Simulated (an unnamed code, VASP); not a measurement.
# ZrTeSe: VASP beside the unnamed code

Aim: how closely do two programs agree when they are given the same cell, functional and k mesh? The cell is taken from a series of runs on this material, whose earlier steps may have relaxed, scaled, displaced or heated it; both programs get it as it stands.

Method: plane waves, with VASP 6.6.1 beside it; PBE, in the unnamed code.

## Step 1: Starting point

The cell holds 3 atoms: 1 Zr, 1 Se and 1 Te. Cell: a = 3.889 Å, b = 3.918 Å, c = 30.000 Å, α = 90.0°, β = 90.0°, γ = 119.8°. Vacuum lies along c.

## Step 2: VASP: zone-centre phonons, PBE, pair 1

Second derivatives magnify differences that forces hide, and they need a tight electronic threshold.

Lines of VASP's logs that name or quote its potential files are left out.

Input file INCAR:

```
SYSTEM = ZrTeSe
PREC = Accurate
ENCUT = 500
EDIFF = 1E-08
NELM = 120
ISMEAR = 1
SIGMA = 0.2
LREAL = .FALSE.
ALGO = Normal
GGA = PE
NBANDS = 18
LASPH = .TRUE.
LORBIT = 11
LWAVE = .FALSE.
LCHARG = .FALSE.
ISIF = 2
LDIPOL = .TRUE.
IDIPOL = 3
DIPOL = 0.5 0.5 0.332
LVHAR = .TRUE.
IBRION = 8
GGA_COMPAT = .FALSE.
NELMDL = -8
KPAR = 2
```

Input file POSCAR:

```
ZrTeSe
1.0
    3.8889826561      0.0000000000      0.0000000000
   -1.9444913281      3.4016373528      0.0000000000
    0.0000000000      0.0000000000     30.0000000000
Zr Se Te
1 1 1
Direct
    0.0002241563      0.0004483125      0.3367587659
    0.3323731740      0.6647463480      0.3857505631
    0.6674026698      0.3348053395      0.2741573377
```

Input file KPOINTS:

```
Automatic mesh
0
Gamma
12 12 1
0 0 0
```

Potentials, in the order of the species: Zr_sv, Se and Te (PBE family, release 64).

On the command line:

```sh
> mpirun -np 2 vasp_std
```

Numbers of over 12 decimals in the logs are rounded to 6 here.

What it wrote:

```text
[banner, memory and clock lines left out]
running    2 mpi-ranks, on    1 nodes
 distrk:  each k-point on    1 cores,    2 groups
 distr:  one band on    1 cores,    1 groups

 POSCAR found type information on POSCAR ZrSeTe
 POSCAR found :  3 types and       3 ions
 LDA part: xc-table for (Slater+PW92), standard interpolation
 POSCAR, INCAR and KPOINTS ok, starting setup
 FFT: planning ... GRIDC
 FFT: planning ... GRID_SOFT
 FFT: planning ... GRID
 WAVECAR not read
 entering main loop
       N       E                     dE             d eps       ncg     rms          rms(c)
DAV:   1     0.157693716437E+03    0.15769E+03   -0.94119E+03  1988   0.915E+02
DAV:   2    -0.949221255660E+00   -0.15864E+03   -0.15519E+03  2158   0.201E+02
DAV:   3    -0.190767784181E+02   -0.18128E+02   -0.18081E+02  2818   0.624E+01
DAV:   4    -0.199328685504E+02   -0.85609E+00   -0.85428E+00  2302   0.114E+01
DAV:   5    -0.199594643330E+02   -0.26596E-01   -0.26573E-01  2470   0.217E+00
DAV:   6    -0.199598879864E+02   -0.42365E-03   -0.42357E-03  2280   0.293E-01
DAV:   7    -0.199598989109E+02   -0.10924E-04   -0.10923E-04  2448   0.413E-02
DAV:   8    -0.199598991937E+02   -0.28286E-06   -0.28251E-06  2334   0.672E-03    0.121E+01
DAV:   9    -0.186118615178E+02    0.13480E+01   -0.59147E+00  1710   0.121E+01    0.566E+00
DAV:  10    -0.185453665795E+02    0.66495E-01   -0.94498E-01  1986   0.436E+00    0.231E+00
DAV:  11    -0.185275015407E+02    0.17865E-01   -0.17762E-01  2136   0.211E+00    0.828E-01
DAV:  12    -0.185268723351E+02    0.62921E-03   -0.14389E-02  2102   0.767E-01    0.282E-01
DAV:  13    -0.185259413852E+02    0.93095E-03   -0.20508E-03  2296   0.320E-01    0.114E-01
DAV:  14    -0.185255475358E+02    0.39385E-03   -0.72120E-04  2216   0.144E-01    0.653E-02
[...]
DAV:  23    -0.185258645178E+02   -0.70706E-05   -0.14952E-07  1878   0.107E-03    0.255E-04
DAV:  24    -0.185258702376E+02   -0.57198E-05   -0.17681E-07  1804   0.973E-04    0.222E-04
DAV:  25    -0.185258718572E+02   -0.16196E-05   -0.13466E-08  1792   0.327E-04    0.135E-04
DAV:  26    -0.185258735213E+02   -0.16642E-05   -0.38493E-08  1706   0.409E-04    0.978E-05
DAV:  27    -0.185258737450E+02   -0.22368E-06   -0.13121E-10  1752   0.115E-04    0.494E-05
DAV:  28    -0.185258739019E+02   -0.15696E-06    0.10776E-10  1506   0.846E-05    0.176E-05
DAV:  29    -0.185258739281E+02   -0.26107E-07    0.99997E-10  1400   0.338E-05    0.159E-05
DAV:  30    -0.185258739342E+02   -0.61350E-08    0.10903E-09  1102   0.129E-05
   1 F= -.18525874E+02 E0= -.18526372E+02  d E =0.149329E-02
 Linear response reoptimize wavefunctions to high precision
DAV:   1    -0.185258739426E+02   -0.84001E-08    0.10544E-09  1404   0.180E-05
DAV:   2    -0.185258739426E+02   -0.53660E-10    0.10989E-09  1134   0.392E-06
DAV:   3    -0.185258739426E+02    0.17280E-10    0.10929E-09  1026   0.170E-06
 Linear response DOF=           9
 Linear response progress:
  Degree of freedom:   1/  9
       N       E                     dE             d eps       ncg     rms          rms(c)
RMM:   1    -0.717693632975E+00   -0.71769E+00    0.32837E+00  2769   0.154E+01
RMM:   2    -0.666906939796E+00    0.50787E-01   -0.26240E-01  4359   0.311E+00    0.207E-01
RMM:   3    -0.669189234403E+00   -0.22823E-02   -0.39253E-02  4975   0.953E-01    0.845E-02
RMM:   4    -0.671643706825E+00   -0.24545E-02   -0.68644E-03  6543   0.319E-01    0.531E-02
RMM:   5    -0.672134437995E+00   -0.49073E-03   -0.94475E-04  6595   0.114E-01    0.216E-02
RMM:   6    -0.672105080601E+00    0.29357E-04   -0.12719E-04  6876   0.524E-02    0.275E-03
RMM:   7    -0.672082174181E+00    0.22906E-04   -0.50711E-05  7078   0.272E-02    0.173E-03
RMM:   8    -0.672077022657E+00    0.51515E-05   -0.32434E-05  7290   0.167E-02    0.103E-03
RMM:   9    -0.672082694929E+00   -0.56723E-05   -0.29412E-05  7275   0.109E-02    0.460E-04
RMM:  10    -0.672088541111E+00   -0.58462E-05   -0.22156E-05  7190   0.781E-03    0.173E-04
RMM:  11    -0.672089532493E+00   -0.99138E-06   -0.18639E-05  7382   0.583E-03    0.144E-04
RMM:  12    -0.672089733603E+00   -0.20111E-06   -0.14974E-05  7399   0.457E-03    0.189E-04
RMM:  13    -0.672088997772E+00    0.73583E-06   -0.13053E-05  7122   0.372E-03    0.175E-04
[...]
RMM:   5    -0.818605339328E-01   -0.33168E-04   -0.92926E-05  3607   0.318E-02    0.604E-03
RMM:   6    -0.818648083599E-01   -0.42744E-05   -0.19210E-05  3796   0.139E-02    0.290E-03
RMM:   7    -0.818731275765E-01   -0.83192E-05   -0.40677E-06  3802   0.649E-03    0.164E-03
RMM:   8    -0.818758404917E-01   -0.27129E-05   -0.66084E-07  3900   0.344E-03    0.553E-04
RMM:   9    -0.818766569435E-01   -0.81645E-06    0.17051E-06  4034   0.180E-03    0.288E-04
RMM:  10    -0.818772515281E-01   -0.59458E-06   -0.12540E-06  4033   0.968E-04    0.717E-05
RMM:  11    -0.818774166663E-01   -0.16514E-06    0.15899E-06  4098   0.539E-04    0.262E-05
RMM:  12    -0.818773395115E-01    0.77155E-07   -0.43602E-07  4132   0.301E-04    0.223E-05
RMM:  13    -0.818773538796E-01   -0.14368E-07    0.40231E-07  4089   0.174E-04    0.992E-06
RMM:  14    -0.818773345670E-01    0.19313E-07   -0.17073E-07  4134   0.103E-04    0.838E-06
RMM:  15    -0.818773551250E-01   -0.20558E-07    0.10656E-07  4124   0.621E-05    0.249E-06
[...]
RMM:  14    -0.107219751276E+00    0.86685E-06    0.24062E-06  3880   0.546E-04    0.887E-05
[...]
RMM:  19    -0.107216803105E+00    0.38565E-07    0.12474E-07  3817   0.458E-05    0.601E-06
RMM:  20    -0.107216754379E+00    0.48727E-07    0.56495E-08  3736   0.316E-05    0.204E-06
RMM:  21    -0.107216803418E+00   -0.49039E-07    0.27657E-08  3888   0.192E-05    0.172E-06
RMM:  22    -0.107216830607E+00   -0.27190E-07    0.71074E-09  3778   0.137E-05    0.111E-06
RMM:  23    -0.107216921774E+00   -0.91167E-07    0.67041E-09  3516   0.115E-05    0.995E-07
RMM:  24    -0.107216950844E+00   -0.29070E-07   -0.18602E-09  3662   0.909E-06    0.870E-07
RMM:  25    -0.107216997732E+00   -0.46888E-07    0.22879E-09  3359   0.834E-06    0.400E-07
RMM:  26    -0.107217004049E+00   -0.63176E-08   -0.11066E-08  2924   0.727E-06    0.179E-07
 first order change of Fermi-energy  -0.14429E+01
 force on displaced ion       2 direction 3 :  -0.000   0.075  -1.372
 Linear response progress:
  Degree of freedom:   7/  9
       N       E                     dE             d eps       ncg     rms          rms(c)
RMM:   1    -0.462153407660E-01   -0.46215E-01   -0.95018E-03  6608   0.816E-01
RMM:   2    -0.430387071223E-01    0.31766E-02   -0.60042E-03  5462   0.288E-01    0.664E-02
RMM:   3    -0.431727076577E-01   -0.13400E-03   -0.56542E-04  5600   0.950E-02    0.441E-02
RMM:   4    -0.432692719979E-01   -0.96564E-04   -0.14921E-04  6024   0.405E-02    0.294E-02
RMM:   5    -0.434293365769E-01   -0.16006E-03   -0.43867E-05  5500   0.305E-02    0.406E-03
RMM:   6    -0.434257829541E-01    0.35536E-05   -0.13374E-05  6211   0.111E-02    0.266E-03
RMM:   7    -0.434272118376E-01   -0.14289E-05   -0.45339E-06  6579   0.538E-03    0.840E-04
RMM:   8    -0.434257430457E-01    0.14688E-05   -0.21638E-06  6754   0.240E-03    0.443E-04
RMM:   9    -0.434262715232E-01   -0.52848E-06   -0.22414E-06  6758   0.134E-03    0.233E-04
RMM:  10    -0.434266931371E-01   -0.42161E-06    0.88914E-07  6910   0.728E-04    0.147E-04
RMM:  11    -0.434269634390E-01   -0.27030E-06   -0.42756E-07  6865   0.416E-04    0.396E-05
RMM:  12    -0.434269849866E-01   -0.21548E-07    0.34569E-07  7103   0.234E-04    0.160E-05
RMM:  13    -0.434270019119E-01   -0.16925E-07   -0.23290E-07  7137   0.135E-04    0.127E-05
RMM:  14    -0.434270212516E-01   -0.19340E-07    0.89527E-08  7094   0.802E-05    0.490E-06
RMM:  15    -0.434270346421E-01   -0.13391E-07   -0.91836E-08  7111   0.490E-05    0.458E-06
RMM:  16    -0.434270329954E-01    0.16467E-08    0.48083E-08  7001   0.302E-05    0.277E-06
 first order change of Fermi-energy  -0.11120E-02
 force on displaced ion       3 direction 1 :  -2.439  -0.001   0.002
 Linear response progress:
  Degree of freedom:   8/  9
       N       E                     dE             d eps       ncg     rms          rms(c)
RMM:   1    -0.464691530865E-01   -0.46469E-01   -0.93141E-03  3853   0.815E-01
RMM:   2    -0.432357288483E-01    0.32334E-02   -0.59145E-03  3157   0.288E-01    0.668E-02
RMM:   3    -0.433784929150E-01   -0.14276E-03   -0.58261E-04  3265   0.950E-02    0.441E-02
RMM:   4    -0.434760004182E-01   -0.97508E-04   -0.15202E-04  3511   0.407E-02    0.297E-02
RMM:   5    -0.436367354792E-01   -0.16074E-03   -0.43856E-05  3175   0.304E-02    0.399E-03
RMM:   6    -0.436355719424E-01    0.11635E-05   -0.13324E-05  3632   0.112E-02    0.284E-03
RMM:   7    -0.436357601047E-01   -0.18816E-06   -0.70942E-06  3777   0.553E-03    0.996E-04
RMM:   8    -0.436356365858E-01    0.12352E-06   -0.16430E-06  3896   0.250E-03    0.533E-04
RMM:   9    -0.436355262291E-01    0.11036E-06   -0.12853E-06  3869   0.143E-03    0.212E-04
RMM:  10    -0.436357974727E-01   -0.27124E-06   -0.88556E-08  4016   0.786E-04    0.875E-05
RMM:  11    -0.436359263521E-01   -0.12888E-06    0.29954E-08  4045   0.444E-04    0.381E-05
RMM:  12    -0.436359307230E-01   -0.43709E-08    0.15713E-07  4097   0.249E-04    0.136E-05
RMM:  13    -0.436359353656E-01   -0.46426E-08   -0.73962E-08  4150   0.145E-04    0.122E-05
 first order change of Fermi-energy  -0.24833E-01
 force on displaced ion       3 direction 2 :   0.000  -2.443   0.085
 Linear response progress:
  Degree of freedom:   9/  9
       N       E                     dE             d eps       ncg     rms          rms(c)
RMM:   1    -0.882818312523E-01   -0.88282E-01   -0.42230E-02  4043   0.115E+00
RMM:   2    -0.737760271170E-01    0.14506E-01   -0.77611E-03  3186   0.407E-01    0.242E-01
RMM:   3    -0.714138058986E-01    0.23622E-02   -0.75602E-03  2895   0.269E-01    0.110E-01
RMM:   4    -0.708792209914E-01    0.53458E-03   -0.56214E-04  2795   0.118E-01    0.753E-02
RMM:   5    -0.709418613045E-01   -0.62640E-04   -0.17135E-04  3521   0.487E-02    0.561E-02
RMM:   6    -0.710356643098E-01   -0.93803E-04   -0.55556E-05  3416   0.312E-02    0.242E-02
RMM:   7    -0.711396271645E-01   -0.10396E-03   -0.27403E-05  3435   0.213E-02    0.394E-03
RMM:   8    -0.711898004690E-01   -0.50173E-04   -0.67564E-06  3826   0.995E-03    0.264E-03
RMM:   9    -0.712334061828E-01   -0.43606E-04   -0.90286E-06  3681   0.548E-03    0.202E-03
RMM:  10    -0.712598031509E-01   -0.26397E-04   -0.56368E-06  3594   0.371E-03    0.592E-04
RMM:  11    -0.712801424419E-01   -0.20339E-04   -0.43838E-06  3526   0.269E-03    0.861E-04
RMM:  12    -0.712850601140E-01   -0.49177E-05   -0.48950E-06  3779   0.153E-03    0.197E-04
RMM:  13    -0.712883461921E-01   -0.32861E-05   -0.31308E-06  3693   0.117E-03    0.295E-04
RMM:  14    -0.712882680593E-01    0.78133E-07   -0.30840E-06  3785   0.735E-04    0.128E-04
[...]
RMM:  19    -0.712847321255E-01    0.28646E-06   -0.13224E-07  3873   0.640E-05    0.772E-06
RMM:  20    -0.712846793487E-01    0.52777E-07   -0.81467E-08  3830   0.380E-05    0.268E-06
RMM:  21    -0.712846977492E-01   -0.18400E-07   -0.51771E-08  3902   0.223E-05    0.394E-06
RMM:  22    -0.712847516129E-01   -0.53864E-07   -0.23154E-08  3781   0.140E-05    0.202E-06
RMM:  23    -0.712848221512E-01   -0.70538E-07   -0.25059E-08  3857   0.938E-06    0.199E-06
RMM:  24    -0.712848857963E-01   -0.63645E-07   -0.67135E-09  3620   0.739E-06    0.243E-06
RMM:  25    -0.712849228415E-01   -0.37045E-07   -0.96699E-09  3428   0.574E-06    0.502E-07
RMM:  26    -0.712849306147E-01   -0.77732E-08   -0.61614E-09  3195   0.495E-06    0.291E-07
 first order change of Fermi-energy  -0.62042E+00
 force on displaced ion       3 direction 3 :  -0.000   0.078  -1.880
 Linear response finished
```

Hardware: 2 MPI ranks of Intel Xeon Platinum 8488C (Sapphire Rapids), shared host.

OUTCAR, selected parts (step 2):

```text
ion  position               nearest neighbor table
   1  0.000  0.000  0.337-   2 2.69   2 2.69   2 2.70   3 2.93   3 2.93   3 2.94
   2  0.332  0.665  0.386-   1 2.69   1 2.69   1 2.70
   3  0.667  0.335  0.274-   1 2.93   1 2.93   1 2.94

  LATTYP: Found a base centered orthorhombic cell.
 ALAT       =     3.8889826561
 B/A-ratio  =     1.7493713156
 C/A-ratio  =     7.7140997152

 Subroutine GETGRP returns: Found  2 space group operations
 (whereof  2 operations were pure point group operations)

The static configuration has the point symmetry C_1h.

 Found     43 irreducible k-points:

   k-points           NKPTS =     43   k-points in BZ     NKDIM =     43   number of bands    NBANDS=     18

   dimension x,y,z NGX =    28 NGY =   30 NGZ =  224
   dimension x,y,z NGXF=    56 NGYF=   60 NGZF=  448

   ENCUT  =  500.0 eV  36.75 Ry    6.06 a.u.   7.09  7.14 54.70*2*pi/ulx,y,z

   NELECT =      24.0000    total number of electrons

 k-points in reciprocal lattice and weights: Automatic mesh
   0.00000000  0.00000000  0.00000000       0.007
   0.08333333  0.00000000  0.00000000       0.028
   0.16666667  0.00000000  0.00000000       0.028
   0.25000000  0.00000000  0.00000000       0.028
   0.33333333  0.00000000  0.00000000       0.028
   0.41666667 -0.00000000  0.00000000       0.028
   0.50000000  0.00000000  0.00000000       0.014
   0.00000000  0.08333333  0.00000000       0.014
   0.08333333  0.08333333  0.00000000       0.028
[...]
0.16666667  0.41666667  0.00000000       0.014
   0.00000000  0.50000000  0.00000000       0.007

 dipolmoment           0.000000      0.000000     -0.000217 electrons x Angstroem

 average (electrostatic) potential at core
       1 -87.5025       2 -60.8646       3 -96.5620

  Total       -0.0595174     -0.3849441      0.0366547      0.0000000     -0.0006346      0.0000000
  in kB       -0.2402755     -1.5540428      0.1479774      0.0000000     -0.0025620      0.0000000
  external PRESSURE =      -0.5487803 kB  Pullay stress =       0.0000000 kB

  energy-cutoff  :      500.00
  volume of cell :      396.87
      direct lattice vectors                 reciprocal lattice vectors
     3.888982656  0.000000000  0.000000000     0.257136657  0.146988038  0.000000000
    -1.944491328  3.401637353  0.000000000     0.000000000  0.293976076  0.000000000
     0.000000000  0.000000000 30.000000000     0.000000000  0.000000000  0.033333333

 POSITION                                       TOTAL-FORCE (eV/Angst)
 -----------------------------------------------------------------------------------
      0.00000      0.00152     10.10276        -0.000000      0.000095     -0.002034
     -0.00000      2.26123     11.57252         0.000000     -0.000081      0.014975
      1.94449      1.13889      8.22472         0.000000     -0.000014     -0.012941
 -----------------------------------------------------------------------------------
    total drift:                               -0.000002     -0.000212      0.000039

 Eigenvectors and eigenvalues of the dynamical matrix
 ----------------------------------------------------

   1 f  =   10.013823 THz    62.918705 2PiTHz  334.025177 cm-1    41.413825 meV
             X         Y         Z           dx          dy          dz
      0.000000  0.001525 10.102763    -0.000000    0.005495   -0.980566
     -0.000000  2.261226 11.572517     0.000000   -0.003121    0.152622
      1.944491  1.138886  8.224720     0.000000   -0.002071    0.123096

   2 f  =    4.583225 THz    28.797251 2PiTHz  152.879924 cm-1    18.954686 meV
             X         Y         Z           dx          dy          dz
      0.000000  0.001525 10.102763     0.000000   -0.019134   -0.020682
     -0.000000  2.261226 11.572517    -0.000000    0.035885   -0.703534
      1.944491  1.138886  8.224720     0.000000   -0.012547    0.709085

   3 f  =    4.290068 THz    26.955294 2PiTHz  143.101273 cm-1    17.742289 meV
             X         Y         Z           dx          dy          dz
      0.000000  0.001525 10.102763    -0.587020    0.000000    0.000000
     -0.000000  2.261226 11.572517     0.797382   -0.000000   -0.000000
      1.944491  1.138886  8.224720    -0.139963    0.000000    0.000000

   4 f  =    4.284170 THz    26.918233 2PiTHz  142.904522 cm-1    17.717895 meV
             X         Y         Z           dx          dy          dz
      0.000000  0.001525 10.102763     0.000000    0.584444    0.005602
     -0.000000  2.261226 11.572517    -0.000000   -0.798361   -0.026057
      1.944491  1.138886  8.224720     0.000000    0.138743    0.032939

   5 f  =    2.812877 THz    17.673827 2PiTHz   93.827476 cm-1    11.633119 meV
             X         Y         Z           dx          dy          dz
      0.000000  0.001525 10.102763    -0.598617    0.000000    0.000000
     -0.000000  2.261226 11.572517    -0.311128    0.000000    0.000000
      1.944491  1.138886  8.224720     0.738144   -0.000000   -0.000000

   6 f  =    2.805891 THz    17.629932 2PiTHz   93.594442 cm-1    11.604227 meV
             X         Y         Z           dx          dy          dz
      0.000000  0.001525 10.102763     0.000000    0.596823    0.005126
     -0.000000  2.261226 11.572517     0.000000    0.307752    0.009841
      1.944491  1.138886  8.224720    -0.000000   -0.740919   -0.002667

   7 f/i=    0.017419 THz     0.109447 2PiTHz    0.581039 cm-1     0.072040 meV
             X         Y         Z           dx          dy          dz
      0.000000  0.001525 10.102763    -0.000000   -0.549346   -0.000067
     -0.000000  2.261226 11.572517    -0.000000   -0.516336    0.000075
      1.944491  1.138886  8.224720    -0.000000   -0.656975   -0.000245

   8 f/i=    0.034604 THz     0.217425 2PiTHz    1.154273 cm-1     0.143112 meV
             X         Y         Z           dx          dy          dz
      0.000000  0.001525 10.102763     0.545036   -0.000000   -0.000000
     -0.000000  2.261226 11.572517     0.517090   -0.000000    0.000000
      1.944491  1.138886  8.224720     0.659965   -0.000000   -0.000000

   9 f/i=    4.204095 THz    26.415111 2PiTHz  140.233530 cm-1    17.386734 meV
             X         Y         Z           dx          dy          dz
      0.000000  0.001525 10.102763     0.000000   -0.007069    0.194949
     -0.000000  2.261226 11.572517    -0.000000    0.002783    0.693521
      1.944491  1.138886  8.224720    -0.000000    0.003525    0.693508

 ELASTIC MODULI CONTR FROM IONIC RELAXATION (kBar)
 Direction    XX          YY          ZZ          XY          YZ          ZX
 --------------------------------------------------------------------------------
 XX         -79.3855    -46.8581   -112.1794      0.0000     41.3461     -0.0000
 YY         -46.8581    -75.9683   -110.2314      0.0000    -38.3866      0.0000
 ZZ        -112.1794   -110.2314   -200.3326      0.0000      1.5664     -0.0000
 XY           0.0000      0.0000      0.0000    -19.9759      0.0000     42.2854
 YZ          41.3461    -38.3866      1.5664      0.0000   -114.9408      0.0000
 ZX          -0.0000      0.0000     -0.0000     42.2854      0.0000    -93.9179
 --------------------------------------------------------------------------------

 vacuum level on the upper side and lower side of the slab         2.251         2.254
```

Energies printed during the response cycles are not total energies of the cell.

## Rerun: the dipole correction in a response run

The input of VASP's phonon run in step 2 combines linear response (IBRION = 8) with the dipole correction (LDIPOL). VASP doesn't warn of that, but in this version the combination can spoil the modes that move atoms along the normal. The modes show it: a free slab can be moved in any direction at no cost, so three of them must be zero, yet only two lie within 10 cm⁻¹ of zero.

The rerun leaves the dipole correction out. Changes to INCAR:

```diff
-LDIPOL = .TRUE.
-IDIPOL = 3
-DIPOL = 0.5 0.5 0.332
-LVHAR = .TRUE.
-KPAR = 2
+KPAR = 16
```

KPAR shares the k points among the ranks. The runs side by side:

| run | LDIPOL |
| --- | --- |
| first run | on |
| rerun | off |
| finite displacements | on |

The modes in cm⁻¹, with imaginary ones negative and each column sorted, so that a row need not be the same vibration throughout:

| no. | first run | rerun | finite displacements |
| --- | --- | --- | --- |
| 1 | -140.2 | -0.1 | 0.0 |
| 2 | -1.2 | 0.0 | 0.0 |
| 3 | -0.6 | 0.0 | 0.0 |
| 4 | 93.6 | 93.0 | 92.9 |
| 5 | 93.8 | 93.1 | 93.1 |
| 6 | 142.9 | 142.2 | 142.2 |
| 7 | 143.1 | 142.4 | 142.4 |
| 8 | 152.9 | 153.6 | 153.5 |
| 9 | 334.0 | 233.7 | 233.9 |

Finite displacements (IBRION = 6) are an independent check, and do work with the dipole correction. Row by row, the rerun and that check differ by at most 0.3 cm⁻¹. Differences are taken before rounding. The first run was on 2 MPI ranks of Intel Xeon Platinum 8488C (Sapphire Rapids), shared host. The new runs used another build of VASP 6.6.1, on 16 MPI ranks of AMD EPYC (Zen 3) in a virtual machine, shared host.

Row by row, the first run and the rerun differ most at no. 1 (-140.2 against -0.1 cm⁻¹) and no. 9 (334.0 against 233.7 cm⁻¹). The new values replace the first ones. The other numbers above are still those of the first settings.

(Continued in part 2 of 2.)

[Lines on the potential files, build, host, timing and source positions are cut from VASP's logs without a mark.]

[Logs are printed without paths, hosts, clocks, repeated set-up lines and the standing remarks that a program may print on its own settings, such as how far it seeks lower states.]

[Hosts, paths, dates, database ids (printed as entryN), source tags and the programs' standing remarks are cut or masked in the printed files.]

[VASP runs that did not converge can be left out without a line of their own.]
